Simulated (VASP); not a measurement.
# TiN (Fm-3m) in VASP: vibrations by perturbation theory with LDA

Aim: the vibrations by perturbation theory of TiN with LDA.

Everything below comes from runs of VASP 6.6.1. Logs are shortened: lines on timing, memory, paths and dates and some standing lists are left out, and cuts for length are marked.

**1. The cell of the first run**

It takes space group Fm-3m (No. 225, cubic). Conventional cell: a = 4.173 Å, b = 4.173 Å, c = 4.173 Å, α = 90.00°, β = 90.00°, γ = 90.00°. Ti (site symmetry m-3m) has 6 N at 2.09 Å within 2.8 Å. N (site symmetry m-3m) has 6 Ti at 2.09 Å within 2.8 Å.

**2. Vibrations by perturbation theory, LDA**

INCAR

```
SYSTEM = TiN
ALGO = Normal
EDIFF = 1E-8
ENCUT = 520
GGA = CA
IBRION = 8
ISIF = 2
ISMEAR = -1
LASPH = .True.
LCHARG = .True.
LREAL = .False.
LWAVE = .False.
NELM = 100
NSW = 1
PREC = Accurate
SIGMA = 0.15
```

KPOINTS

```
k-points
0
Gamma
  16 16 16
  0 0 0
```

POSCAR

```
TiN
1.0
    0.0000000000      2.0865879587      2.0865879587
    2.0865879587      0.0000000000      2.0865879587
    2.0865879587      2.0865879587      0.0000000000
Ti N
1 1
Direct
    0.0000000000      0.0000000000      0.0000000000
    0.5000000000      0.5000000000      0.5000000000
```

Potentials or basis: VASP PAW LDA potentials, release 64 (Ti_sv, N).

On the command line:

```sh
cat potpaw_LDA.64/Ti_sv/POTCAR potpaw_LDA.64/N/POTCAR > POTCAR
mpirun -np 1 vasp_std > vasp.out
```

OUTCAR:

```text
SYSTEM = TiN
   EDIFF = 1E-8
   ENCUT = 520
   GGA = CA
   IBRION = 8
   ISIF = 2
   ISMEAR = -1
   LASPH = .True.
   LREAL = .False.
   NELM = 100
   NSW = 1
   PREC = Accurate

 ion  position               nearest neighbor table
   1  0.000  0.000  0.000-   2 2.09   2 2.09   2 2.09   2 2.09   2 2.09   2 2.09
   2  0.500  0.500  0.500-   1 2.09   1 2.09   1 2.09   1 2.09   1 2.09   1 2.09

  LATTYP: Found a face centered cubic cell.
 ALAT       =     4.1731759174

  Lattice vectors:

 A1 = (   0.0000000000,   2.0865879587,   2.0865879587)
 A2 = (   2.0865879587,   0.0000000000,   2.0865879587)
 A3 = (   2.0865879587,   2.0865879587,   0.0000000000)

Analysis of symmetry for initial positions (statically):
=====================================================================
 Subroutine PRICEL returns:
 Original cell was already a primitive cell.

 Routine SETGRP: Setting up the symmetry group for a
 face centered cubic supercell.

 Subroutine GETGRP returns: Found 48 space group operations
 (whereof 48 operations were pure point group operations)
 out of a pool of 48 trial point group operations.

The static configuration has the point symmetry O_h .

Analysis of symmetry for dynamics (positions and initial velocities):
=====================================================================
 Subroutine PRICEL returns:
 Original cell was already a primitive cell.

 Routine SETGRP: Setting up the symmetry group for a
 face centered cubic supercell.

 Subroutine GETGRP returns: Found 48 space group operations
 (whereof 48 operations were pure point group operations)
 out of a pool of 48 trial point group operations.

The dynamic configuration has the point symmetry O_h .

 Subroutine INISYM returns: Found 48 space group operations
 (whereof 48 operations are pure point group operations),
 and found     1 'primitive' translations

----------------------------------------------------------------------------------------

                                     Primitive cell

  volume of cell :      18.1694

  direct lattice vectors                    reciprocal lattice vectors
     0.000000000  2.086587959  2.086587959    -0.239625652  0.239625652  0.239625652
     2.086587959  0.000000000  2.086587959     0.239625652 -0.239625652  0.239625652
     2.086587959  2.086587959  0.000000000     0.239625652  0.239625652 -0.239625652

  length of vectors
     2.950880990  2.950880990  2.950880990     0.415043804  0.415043804  0.415043804

  position of ions in fractional coordinates (direct lattice)
     0.000000000  0.000000000  0.000000000
     0.500000000  0.500000000  0.500000000

  ion indices of the primitive-cell ions
   primitive index   ion index
                 1           1
                 2           2

----------------------------------------------------------------------------------------

 KPOINTS: k-points

Automatic generation of k-mesh.
 Grid dimensions read from file:
 generate k-points for:   16   16   16

 Generating k-lattice:

  Cartesian coordinates                     Fractional coordinates (reciprocal lattice)
    -0.014976603  0.014976603  0.014976603     0.062500000  0.000000000  0.000000000
     0.014976603 -0.014976603  0.014976603     0.000000000  0.062500000  0.000000000
     0.014976603  0.014976603 -0.014976603     0.000000000  0.000000000  0.062500000

  Length of vectors
     0.025940238  0.025940238  0.025940238

  Shift w.r.t. Gamma in fractional coordinates (k-lattice)
     0.000000000  0.000000000  0.000000000

 Subroutine IBZKPT returns following result:
 ===========================================

 Found    145 irreducible k-points:

 Following reciprocal coordinates:
            Coordinates               Weight
  0.000000  0.000000  0.000000      1.000000
  0.062500  0.000000  0.000000      8.000000
  0.125000  0.000000  0.000000      8.000000
  0.187500  0.000000  0.000000      8.000000
  0.250000  0.000000  0.000000      8.000000
  0.312500  0.000000  0.000000      8.000000
[... 16 lines left out ...]
 -0.125000  0.062500  0.000000     24.000000
 -0.062500  0.062500  0.000000     12.000000
 [... further k-points ...]
   k-points           NKPTS =    145   k-points in BZ     NKDIM =    145   number of bands    NBANDS=     12
   number of dos      NEDOS =    301   number of ions     NIONS =      2
   total plane-waves  NPLWV =  13824
   dimension x,y,z NGX =    24 NGY =   24 NGZ =   24
   dimension x,y,z NGXF=    48 NGYF=   48 NGZF=   48
   ions per type =               1   1
   NGX,Y,Z   is equivalent  to a cutoff of  13.52, 13.52, 13.52 a.u.
   NGXF,Y,Z  is equivalent  to a cutoff of  27.04, 27.04, 27.04 a.u.
 SYSTEM =  TiN
   PREC   = accura    normal or accurate (medium, high low for compatibility)
   ISTART =      0    job   : 0-new  1-cont  2-samecut
   ICHARG =      2    charge: 1-file 2-atom 10-const
   ISPIN  =      1    spin polarized calculation?
   LNONCOLLINEAR =      F non collinear calculations
   LSORBIT =      F    spin-orbit coupling
   LASPH  =      T    aspherical Exc in radial PAW
   ENCUT  =  520.0 eV  38.22 Ry    6.18 a.u.   5.49  5.49  5.49*2*pi/ulx,y,z
   NELM   =    100;   NELMIN=  2; NELMDL= -5     # of ELM steps
   EDIFF  = 0.1E-07   stopping-criterion for ELM
   LREAL  =      F    real-space projection
   EDIFFG = 0.1E-06   stopping-criterion for IOM
   NSW    =      1    number of steps for IOM
   IBRION =      8    ionic relax: 0-MD 1-quasi-New 2-CG
   NFREE  =      0    steps in history (QN), initial steepest desc. (CG)
   ISIF   =      2    stress and relaxation
   ISYM   =      2    0-nonsym 1-usesym 2-fastsym
   POTIM  = 0.5000    time-step for ionic-motion
   TEBEG  =    0.0;   TEEND  =   0.0 temperature during run
   PSTRESS=    0.0 pullay stress
   NELECT =      17.0000    total number of electrons
   NUPDOWN=      -1.0000    fix difference up-down
   EMIN   =  10.00;   EMAX   =-10.00  energy-range for DOS
   EFERMI =   0.00;   METHOD = LEGACY
   ISMEAR =    -1;   SIGMA  =   0.15  broadening in eV -4-tet -1-fermi 0-gaus
   EFERMI_NEDOS =   21; number of points for ismear=-14 and -15
   IALGO  =     38    algorithm
   IMIX   =      4    mixing-type and parameters
     AMIX     =   0.40;   BMIX     =  1.00
     AMIX_MAG =   1.60;   BMIX_MAG =  1.00
  volume/ion in A,a.u.               =       9.08        61.31
  Fermi-wavevector in a.u.,A,eV,Ry     =   1.601196  3.025821 34.882998  2.563828
  Thomas-Fermi vector in A             =   2.698212
   LORBIT       =      0    0 simple, 1 ext, 2 COOP (PROOUT), +10 PAW based schemes
   GGA     = CA    functional components
   LHFCALC =     F    Hartree Fock is set to
   AEXX    =    0.0000 exact exchange contribution
   IVDW    =     0    specifies the selected vdW correction
   LEPSILON=     F    determine dielectric tensor
   LRPA    =     F    only Hartree local field effects (RPA)
 non-spin polarized calculation
  energy-cutoff  :      520.00
  volume of cell :       18.17
 maximum number of plane-waves:       531
 NGX is ok and might be reduce to    24
   NGX = 11   NGY = 11   NGZ = 11

--------------------------------------- Ionic step        1  -------------------------------------------

 number of electron      16.9999996 magnetization

 Free energy of the ion-electron system (eV)
  ---------------------------------------------------
  ext. energy  EPLUGINS =         0.00000000
  ---------------------------------------------------
  free energy    TOTEN  =       -21.70160395 eV

  energy without entropy =      -21.64365549  energy(sigma->0) =      -21.67262972

 E-fermi :  11.8313     XC(G=0): -13.6408

 val. band max:       11.8311502732   @ k =   0.1250   0.0000   0.0000
 cond. band min:      11.8349270533   @ k =  -0.3750   0.4375   0.1875
 fundamental gap:      0.0037767800
 Fermi energy:        11.8313244635

 k-point     1 :       0.0000    0.0000    0.0000
  band No.  band energies     occupation
      1     -45.2175      2.00000
      2     -21.5340      2.00000
      3     -21.5340      2.00000
      4     -21.5340      2.00000
      5      -5.2737      2.00000
      6       9.7944      2.00000
      7       9.7944      2.00000
      8       9.7944      2.00000
      9      11.1672      1.97640
     10      11.1672      1.97640
     11      11.1672      1.97640
     12      12.4573      0.03034
[... 331 lines left out ...]
 k-point    24 :      -0.0625    0.0625    0.0000
  band No.  band energies     occupation
      1     -45.2049      2.00000
      2     -21.6109      2.00000
      3     -21.5535      2.00000
      4     -21.5349      2.00000
      5      -5.0522      2.00000
      6       8.6708      2.00000
      7       8.8781      2.00000
      8       9.2118      2.00000
      9      11.2930      1.94621
     10      11.6215      1.60396
     11      11.7329      1.31686
     12      12.9412      0.00122

 [... further k-points ...]

------------------------ aborting loop because EDIFF is reached ----------------------------------------

  FORCE on cell =-STRESS in cart. coord.  units (eV):
  Direction    XX          YY          ZZ          XY          YZ          ZX
  --------------------------------------------------------------------------------------
  -------------------------------------------------------------------------------------
  Total        0.1178679      0.1178679      0.1178679      0.0000000     -0.0000000      0.0000000
  in kB       10.3936020     10.3936020     10.3936020      0.0000000     -0.0000000      0.0000000
  external PRESSURE =      10.3936020 kB  Pullay stress =       0.0000000 kB

 VOLUME and BASIS-vectors are now :
 -----------------------------------------------------------------------------
  energy-cutoff  :      520.00
  volume of cell :       18.17
      direct lattice vectors                 reciprocal lattice vectors
     0.000000000  2.086587959  2.086587959    -0.239625652  0.239625652  0.239625652
     2.086587959  0.000000000  2.086587959     0.239625652 -0.239625652  0.239625652
     2.086587959  2.086587959  0.000000000     0.239625652  0.239625652 -0.239625652

 POSITION                                       TOTAL-FORCE (eV/Angst)
 -----------------------------------------------------------------------------------
      0.00000      0.00000      0.00000         0.000000      0.000000      0.000000
      2.08659      2.08659      2.08659        -0.000000     -0.000000     -0.000000
 -----------------------------------------------------------------------------------
    total drift:                                0.000000     -0.000000     -0.000000

  FREE ENERGIE OF THE ION-ELECTRON SYSTEM (eV)
  ---------------------------------------------------
  free  energy   TOTEN  =       -21.7016039549 eV

  energy  without entropy=      -21.6436554859  energy(sigma->0) =      -21.67262972

[... ionic steps 2 to 3 ...]

--------------------------------------- Ionic step        4  -------------------------------------------

------------------------ aborting loop because EDIFF is reached ----------------------------------------

[... ionic steps 5 to 6 ...]

--------------------------------------- Ionic step        7  -------------------------------------------

 Free energy of the ion-electron system (eV)
  ---------------------------------------------------
  ---------------------------------------------------
  free energy    TOTEN  =        -0.22868848 eV

  energy without entropy =       -0.22868848

------------------------ aborting loop because EDIFF is reached ----------------------------------------

 INTERNAL STRAIN TENSOR  FOR ION    2  DIRECTION 1   (eV/Angst):
 -----------------------------------------------------------------------------
     0.02917 -0.00000 -0.00000
     0.00000 -0.01521  0.00000
    -0.00000  0.00000 -0.01521

 INTERNAL STRAIN TENSOR FOR ION    2 for displacements in x,y,z  (eV/Angst):
          X           Y           Z          XY          YZ          ZX
  --------------------------------------------------------------------------------
  x     0.00000     0.00000     0.00000     0.00000     0.00000     0.00000
  y     0.00000     0.00000     0.00000     0.00000     0.00000     0.00000
  z     0.00000     0.00000     0.00000     0.00000     0.00000     0.00000

 SECOND DERIVATIVES (NOT SYMMETRIZED)
 ------------------------------------
               1X          1Y          1Z          2X          2Y          2Z
  1X   -12.186638    0.000000    0.000000   12.186638    0.000000    0.000000
  1Y     0.000000  -12.186638    0.000000    0.000000   12.186638    0.000000
  1Z     0.000000    0.000000  -12.186638    0.000000    0.000000   12.186638
  2X    12.131282    0.000000    0.000000  -12.131282    0.000000    0.000000
  2Y     0.000000   12.131282    0.000000    0.000000  -12.131282    0.000000
  2Z     0.000000    0.000000   12.131282    0.000000    0.000000  -12.131282

 Eigenvectors and eigenvalues of the dynamical matrix
 ----------------------------------------------------

   1 f  =   16.551997 THz   103.999266 2PiTHz  552.115199 cm-1    68.453530 meV
             X         Y         Z           dx          dy          dz
      0.000000  0.000000  0.000000     0.000000    0.476503    0.000000
      2.086588  2.086588  2.086588     0.000000   -0.879173    0.000000
[... 21 lines left out ...]
   6 f/i=    0.015785 THz     0.099178 2PiTHz    0.526519 cm-1     0.065280 meV
             X         Y         Z           dx          dy          dz
      0.000000  0.000000  0.000000     0.068845    0.651848   -0.585917
      2.086588  2.086588  2.086588     0.037314    0.353295   -0.317562

--------------------------------------------------------------------------------------------------------

 ELASTIC MODULI CONTR FROM IONIC RELAXATION (kBar)
 Direction    XX          YY          ZZ          XY          YZ          ZX
 --------------------------------------------------------------------------------
 XX           0.0000      0.0000      0.0000      0.0000      0.0000      0.0000
 YY           0.0000      0.0000      0.0000      0.0000      0.0000      0.0000
 ZZ           0.0000      0.0000      0.0000      0.0000      0.0000      0.0000
 XY           0.0000      0.0000      0.0000      0.0000      0.0000      0.0000
 YZ           0.0000      0.0000      0.0000      0.0000      0.0000      0.0000
 ZX           0.0000      0.0000      0.0000      0.0000      0.0000      0.0000
 --------------------------------------------------------------------------------
```

Run time: 8.7 min. Hardware: 1 thread of Intel Xeon 8259CL, shared host; peak memory 0.33 GiB.

What came out:

| Quantity | Value |
| --- | --- |
| Highest phonon frequency at Γ | 552 cm⁻¹ |

Phonon frequencies in cm⁻¹ (negative: imaginary):
| q point | frequencies |
| --- | --- |
| (0.000, 0.000, 0.000) | -1 -1 -1 552 552 552 |

Caveat: the cell stands under pressure or tension, which shifts response properties.

Follow-up:

There is a warning in the output of the VASP run above:

```
Your highest band is occupied at some k-points! Unless you are
performing a calculation for an insulator or semiconductor, without
unoccupied bands, you have included TOO FEW BANDS!! Please increase
the parameter NBANDS in file INCAR to ensure that the highest band
is unoccupied at all k-points. It is always recommended to include
a few unoccupied bands to accelerate the convergence of
molecular-dynamics runs (even for insulators or semiconductors),
since the presence of unoccupied bands improves wavefunction
prediction and helps to suppress 'band-crossings'.
```

With 12 bands the highest one wasn't always empty. A run without an empty band can't tell whether further states should be occupied, and if they should, its results are off.

So the calculation was run again with this line in the INCAR, and nothing else changed:

```
NBANDS = 18
```

The warning no longer appears.

|  | first run | second run |
| --- | --- | --- |
| lowest mode of the calculated cell (cm⁻¹) | -1 | 0 |
| highest mode of the calculated cell (cm⁻¹) | 552 | 552 |

A negative frequency stands for an imaginary one. Here the changes are small in absolute terms, which could only be known by checking.

Both runs used VASP 6.6.1, the later one in a build with local bug fixes. The second took 244 s on one core of an Intel Xeon Platinum 8375C, on a shared host.
